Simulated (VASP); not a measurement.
SbW2: relaxation of cell and atoms with LDA

The system is SbW2.

```
Sb W
1.0
     0.00000    3.13301    3.13301
     3.13301    0.00000    3.13301
     3.13301    3.13301    0.00000
Sb W
1 2
Direct
  0.50000 0.50000 0.50000
  0.25000 0.25000 0.25000
  0.75000 0.75000 0.75000
```

The cell was built by a generator and needn't be a form met in nature.

```yaml
Program: VASP 6.6.1
Task: relaxation of cell and atoms
Functional: LDA
Potentials_or_basis: VASP PAW LDA potentials, release 64 (Sb, W_sv)
Cutoff: 600 eV
k_mesh: 7 × 7 × 7
Occupations: fermi-dirac, width 0.05 eV
Spin: no spin polarisation
Further_INCAR_settings: ALGO = Fast; EDIFF = 1e-06; IBRION = 2; EDIFFG = -0.02; NSW = 60; ISIF = 3
```

```json
{"Relaxed volume": "19.58 Å³/atom", "Relaxed cell": "a = 4.364 Å, b = 4.364 Å, c = 4.364 Å, α = 60.00°, β = 60.00°, γ = 60.00°", "Space group after relaxing (to 0.05 Å)": "Fm-3m (No. 225)", "Energy gained by relaxing": "23.9 meV/atom", "Ionic steps": "5", "Pressure after relaxing": "0.0 GPa"}
```

Step by step:
| step | energy change (eV) | largest force (eV/Å) | pressure (GPa) | volume (Å³) |
| --- | --- | --- | --- | --- |
| 1 | 0.0000 | 0.0000 | -8.04 | 61.51 |
| 2 | 0.3721 | 0.0000 | 26.28 | 52.79 |
| 3 | -0.0717 | 0.0000 | -0.62 | 58.86 |
| 4 | -0.0717 | 0.0000 | 0.25 | 58.70 |
| 5 | -0.0718 | 0.0000 | -0.03 | 58.75 |

Final structure:
```
Sb W
1.0
     0.00000    3.08556    3.08556
     3.08556    0.00000    3.08556
     3.08556    3.08556    0.00000
Sb W
1 2
Direct
  0.50000 0.50000 0.50000
  0.25000 0.25000 0.25000
  0.75000 0.75000 0.75000
```

Levels at points of the mesh, in eV from the Fermi level:
```tsv
k point	band 14	band 15	band 16	band 17	band 18	band 19	band 20
(0.00, 0.00, 0.00)	-3.17	1.01	1.77	1.77	1.77	3.78	3.78
```

It took 56 s on 1 thread of Intel(R) Xeon(R) 6975P-C (Granite Rapids), with other jobs on the host, peak memory 0.2 GiB.

Caveat: the bands computed are all filled at some k points, so no gap is given. The run has no spin-orbit coupling, so splittings on Sb, W are missing.

A second look at the settings:

The output of the VASP run above holds a warning:

```
Your highest band is occupied at some k-points! Unless you are
performing a calculation for an insulator or semiconductor, without
unoccupied bands, you have included TOO FEW BANDS!! Please increase
the parameter NBANDS in file INCAR to ensure that the highest band
is unoccupied at all k-points. It is always recommended to include
a few unoccupied bands to accelerate the convergence of
molecular-dynamics runs (even for insulators or semiconductors),
since the presence of unoccupied bands improves wavefunction
prediction and helps to suppress 'band-crossings'.
```

With 20 bands the highest one wasn't always empty. A run without an empty band can't tell whether further states should be occupied, and if they should, its results are off.

So the calculation was run again with this line in the INCAR, all else as before:

```
NBANDS = 28
```

The warning no longer appears.

|  | first run | second run |
| --- | --- | --- |
| relaxed volume per atom (Å³) | 19.58 | 19.59 |
| relaxed length of the first cell vector (Å) | 4.364 | 4.364 |

Here the values hardly move, which could only be known by checking.

Both runs used VASP 6.6.1, the later one in a build with local bug fixes that don't change this comparison. The second took 91 s on one core of an Intel Xeon Platinum 8375C, on a shared host.

The run was launched with:

```sh
cat potpaw_LDA.64/Sb/POTCAR potpaw_LDA.64/W_sv/POTCAR > POTCAR
mpirun -np 1 vasp_std > vasp.out
```
